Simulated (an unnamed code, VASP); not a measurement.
# Te2Pt: VASP beside the unnamed code

Wanted: the spread between two codes on one cell, functional and k mesh. The cell is taken from a series of runs on this material, whose earlier steps may have relaxed, scaled, displaced or heated it; both programs get it as it stands.

Calculated with the unnamed code; plane waves, with VASP 6.6.1 beside it; PBE.

**1. The structure**

The cell holds 3 atoms: 1 Pt and 2 Te. Its edges and angles: a = 3.826 Å, b = 3.826 Å, c = 31.000 Å, α = 90.0°, β = 90.0°, γ = 120.0°. Vacuum lies along c.

**2. The unnamed code: zone-centre phonons, PBE**

The unnamed code runs on its PAW soft_1 files.

Second derivatives magnify differences that forces hide, and they need a tight electronic threshold.

input.yaml reads:

```yaml
crystal:
  lattice:
    - [3.8255058244, 0.0, 0.0]
    - [-1.9127529122, 3.3129852263, 0.0]
    - [0.0, 0.0, 31.0]
  atoms:
    - { symbol: Pt, position: [0.3333333333, 0.6666666667, 0.3225806452] }
    - { symbol: Te, position: [0.6666666667, 0.3333333333, 0.3737571729] }
    - { symbol: Te, position: [0.6666666667, 0.3333333333, 0.2714041175] }
  periodic: [true, true, false]
kpoints:
  mp_grid: { grid: [12, 12, 1] }
hamiltonian:
  xc: pbe
  pseudopotentials: { kind: paw, paw: { folder: soft_1 } }
scf:
  occupations: { method: methfessel_paxton, width: 0.2 }
output:
  eigenvalues: true
phonons:
  method: dfpt
```

Started as:

```
$ dft run input.yaml --threads 4 --pin off --max-ram 16384MiB --backend cpu --events-out ev --progress --plain --runs-dir out
```

Numbers of over 12 decimals in the logs are rounded to 6 here.

What it wrote:

```text
Warning: crystal.symmetry: narrowed to the stabiliser of the run's FFT grids — unitary ops 12 → 6. A phonons.method: dfpt run fills in the rows of the dynamical matrix that it does not solve by its symmetry operations, which is exact only for operations that map its FFT grids onto themselves: filled in by any other, the frequencies could depend on the order in which like atoms are typed, or, by more than the grids' own error, on where the crystal sits among the grids' points. Excluded: 6 operations. The run can therefore solve more perturbations, solve them on more k-points, or both, and cost more. [rest of the remark cut]
Engine: dft, aarch64-unknown-linux-gnu
Pseudopotentials: kind: paw
Pseudopotential: Pt, paw, valence charge 18, recommended cutoff 420 eV (normal), soft_1/Pt.paw
Pseudopotential: Te, paw, valence charge 16, recommended cutoff 420 eV (normal), soft_1/Te.paw
Functional definition: PBE
  parameter kappa = 0.804
  parameter beta = 0.066725
  exchange = pbe_x(kappa = kappa, mu = beta*pi^2/3)
  correlation = pbe_c(beta = beta)
Crystal: 3 atoms, lattice volume = 392.889 Å³
Basis set: ecut = 420 eV, 7675 PW (Γ), exchange–correlation on 54×54×432 points (8 copies of the dense FFT grid, shifted against one another)
Bands: 30, of which v1, the nominal top of the filled ones, is band 25 counted from 1 (24 counted from 0)
Symmetry: 12 space group operations
k-points: 43 of 144 (irreducible under 2 space group operations, time reversal used)
Non-local potential: Pt, projectors of the file, l = 0: 3, l = 1: 2, l = 2: 2, l = 3: 1
Non-local potential: Te, projectors of the file, l = 0: 2, l = 1: 2, l = 2: 2, l = 3: 1
PAW form: soft (Blöchl's): semilocal exchange-correlation on the pseudo side does not see the compensation charge
PAW one-centre angular grid: Pt, 590 points (default); XC on 64 Gauss nodes
PAW one-centre angular grid: Te, 590 points (default); XC on 64 Gauss nodes
Initial density: superposition of atomic densities (neutral atoms: chi_scale 0, normalization atom)
Initial wavefunctions: pseudopotential atomic-orbital guess
Functional: x = pbe(κ = 0.804, μ = 0.219515), c = pbe(β = 0.066725)
iter 1 solved again at ethr=2.64e-3 eV; its pass at ethr=3.10e-3 eV (dr2=1.32e0 eV) is discarded
SCF iter   1: F=—  HF=-26485.289308 eV  |F-HF|=—  |Δ(HF+E_count)|=         —  Δρ=2.01e-2  dr2=1.33e0  ethr=2.64e-3  ⟨swp⟩=1.5  Hψ=10537  notcnv=0
preconditioner: auto → LDOS  [metal: Δε(μ)=0.022 eV  Ē_g=8.087 eV  σ=0.200 eV  W_gap=0.09  n_scr=36 (ndim 8)  ℏωp=8.8 eV  f_vac=0.762  D(μ)=2.61/eV (n_scr^D=10)  β→1.0]
SCF iter   2: F=—  HF=-26485.066428 eV  |F-HF|=—  |Δ(HF+E_count)|=   2.23e-1  S|Δr|=    0.00e0  Δρ=7.03e-3  dr2=2.81e-1  ethr=2.64e-3  ⟨swp⟩=4.0  Hψ=3253  notcnv=0  defer=1
SCF iter   3: F=—  HF=-26484.997724 eV  |F-HF|=—  |Δ(HF+E_count)|=   6.87e-2  S|Δr|=    0.00e0  Δρ=3.35e-3  dr2=5.51e-2  ethr=5.61e-4  ⟨swp⟩=3.0  Hψ=3402  notcnv=0  defer=2
SCF iter   4: F=—  HF=-26484.986164 eV  |F-HF|=—  |Δ(HF+E_count)|=   1.16e-2  S|Δr|=    0.00e0  Δρ=1.16e-3  dr2=7.87e-3  ethr=1.10e-4  ⟨swp⟩=3.5  Hψ=2781  notcnv=0  defer=2
SCF iter   5: F=—  HF=-26484.985487 eV  |F-HF|=—  |Δ(HF+E_count)|=   6.77e-4  S|Δr|=    0.00e0  Δρ=2.85e-4  dr2=5.69e-4  ethr=1.57e-5  ⟨swp⟩=2.9  Hψ=2481  notcnv=0  defer=2
SCF iter   6: F=—  HF=-26484.985648 eV  |F-HF|=—  |Δ(HF+E_count)|=   1.61e-4  S|Δr|=    0.00e0  Δρ=8.19e-5  dr2=4.51e-5  ethr=1.14e-6  ⟨swp⟩=2.3  Hψ=1966  notcnv=0  defer=2
SCF iter   7: F=—  HF=-26484.985642 eV  |F-HF|=—  |Δ(HF+E_count)|=   6.44e-6  S|Δr|=    0.00e0  Δρ=1.66e-5  dr2=1.37e-6  ethr=9.01e-8  ⟨swp⟩=3.5  Hψ=2620  notcnv=0  defer=2
SCF iter   8: F=—  HF=-26484.985756 eV  |F-HF|=—  |Δ(HF+E_count)|=   1.15e-4  S|Δr|=    0.00e0  Δρ=3.95e-6  dr2=9.22e-8  ethr=2.75e-9  ⟨swp⟩=3.0  Hψ=2435  notcnv=0  defer=2
SCF iter   9: F=—  HF=-26484.985757 eV  |F-HF|=—  |Δ(HF+E_count)|=   1.17e-7  S|Δr|=    0.00e0  Δρ=9.96e-7  dr2=4.93e-9  ethr=1.84e-10  ⟨swp⟩=3.5  Hψ=2918  notcnv=0  defer=2
SCF iter  10: F=—  HF=-26484.985757 eV  |F-HF|=—  |Δ(HF+E_count)|=   3.89e-9  S|Δr|=    0.00e0  Δρ=2.93e-7  dr2=7.28e-10  ethr=9.85e-12  ⟨swp⟩=2.8  Hψ=2556  notcnv=0  defer=2
SCF iter  11: F=—  HF=-26484.985757 eV  |F-HF|=—  |Δ(HF+E_count)|=   1.97e-9  S|Δr|=    0.00e0  Δρ=1.00e-7  dr2=1.63e-10  ethr=1.46e-12  ⟨swp⟩=3.0  Hψ=2717  notcnv=0  defer=2
SCF iter  12: F=—  HF=-26484.985757 eV  |F-HF|=—  |Δ(HF+E_count)|=  4.00e-10  S|Δr|=    0.00e0  Δρ=6.86e-8  dr2=2.36e-11  ethr=1.00e-12  ⟨swp⟩=2.9  Hψ=2376  notcnv=0  defer=2
SCF iter  13: F=-26484.985757 eV  HF=-26484.985757 eV  |F-HF|=1.46e-11  |Δ(HF+E_count)|=  9.09e-11  S|Δr|=    0.00e0  Δρ=1.64e-8  dr2=2.75e-12  ethr=1.00e-12  ⟨swp⟩=15.7  Hψ=9706  notcnv=0
SCF 1 converged in 13 iterations: F = -26484.985757 eV  dr2 = 2.75e-12
  greatest PAW one-centre occupation: 1.000 electrons in one spin orbital (limit 2), on the Pt atom at site 0 (counted from 0), in its partial waves of l = 0
DFPT response loops at Γ: preconditioner auto → none (partly filled bands, converged f_vac=0.764); β = 0.50; Broyden in place of MSR1
SCF converged after 13 iterations
Stability not checked: this state was not tested for a lower state beside it, because cold or Methfessel-Paxton smearing, or corrected tetrahedra, fill the levels in a way that the test cannot read (fill_not_monotonic; see scf.lower_state_search)
Free energy (F): -26484.985757 eV
Harris-Foulkes:  -26484.985757 eV  (|F-HF|=1.46e-11)
Internal energy: -26484.980531 eV  (E = F + TS)
E sigma→0 (E₀):  -26484.984450 eV
Entropy (-TS):   -0.005226 eV (-1.742 meV/atom)
Fermi energy:    -4.128115 eV
--- Per-component energies (eV) ---
  E_band       = -1586.834463
  E_kinetic    = 941.613537
  E_local      = -115497.354772  (includes V_loc(G=0)·N_el)
  E_nonlocal   = 334.040825
  E_hartree    = 57108.123753
  E_xc         = -476.998449
  E_vxc        = -474.745731  (∫ρ·V_xc dr)
  E_paw        = -18824.807096  (= ΣΔE_a)
  E_vpaw       = -1106.637431  (= ΣTr[D̂ρ^β])
  E_aug_tail   = 0.001259  (compensation charges beyond the density's cutoff)
  E_ewald      = 49930.400413
  E_smearing   = -0.005226  (= −TS)
  E_closure    = -0.000000  (closes the sum)
  Σ components = -26484.985757   (vs F -26484.985757, Δ=0.00e0)
--- Band table (eV; the first three rows and the last of 43) ---
  k-point 0: bands = [... 21 lower, -6.9143, -5.6293, -3.0719, -3.0719, -3.0649, -3.0649, -1.3135 (-1.3135°), -0.3739, ... 1 higher]
  k-point 1: bands = [... 21 lower, -6.9657, -5.5284, -3.5887, -3.4485, -3.2734, -3.0366, -0.9363 (-0.9365°), -0.2709, ... 1 higher]
  k-point 2: bands = [... 21 lower, -7.1314, -5.3954, -4.4351, -4.0866, -3.7688, -2.9664, -0.5032 (-0.5036°), 0.0109, ... 1 higher]
  k-point 42: bands = [... 21 lower, -7.4736, -6.7732, -6.7470, -5.3447, -4.0443, -2.8671, -0.9397, 0.6305, ... 1 higher]
  ° read free of the cell's end (the report's vacuum.weakly_bound_levels)
--- Phonons (Γ-DFPT): 6 representative perturbations + reference, on 43 of 144 k-points (Σ response iterations 31) ---
  ASR residual: 1.442e-4 → 0.000e0 eV/Å²; symmetrization residual: 7.202e-5 eV/Å²
  The last average, over the group as it would stand without the narrowing to the FFT grids, took up to 9.890e-6 eV/Å² of the zone centre's force constants
  ASR residual per site (eV/Å²): 1.44e-4 7.86e-5 6.62e-5
  Γ frequencies (cm⁻¹): 0.00 0.00 0.00 90.30 90.30 111.50 123.20 123.20 149.11
  non-analytic LO–TO correction: not included (Born effective charges unavailable; polar crystals: no LO–TO splitting at Γ)
```

Elapsed: 2.6 min, on 4 threads of Arm Neoverse V1, shared host; peak memory 1.9 GiB.

Reading the cycles: dr2 is the Hartree energy of the density residual (eV), the measure of convergence; HF is the Harris–Foulkes estimate of the energy, which meets the free energy F at convergence.

(Part 1 of 2 ends here.)

[Lines on the potential files, build, host, timing and source positions are cut from VASP's logs without a mark.]

[Logs are printed without paths, hosts, clocks, repeated set-up lines and the standing remarks that a program may print on its own settings, such as how far it seeks lower states.]

[Hosts, paths, dates, database ids (printed as entryN), source tags and the programs' standing remarks are cut or masked in the printed files.]

[VASP runs that did not converge can be left out without a line of their own.]
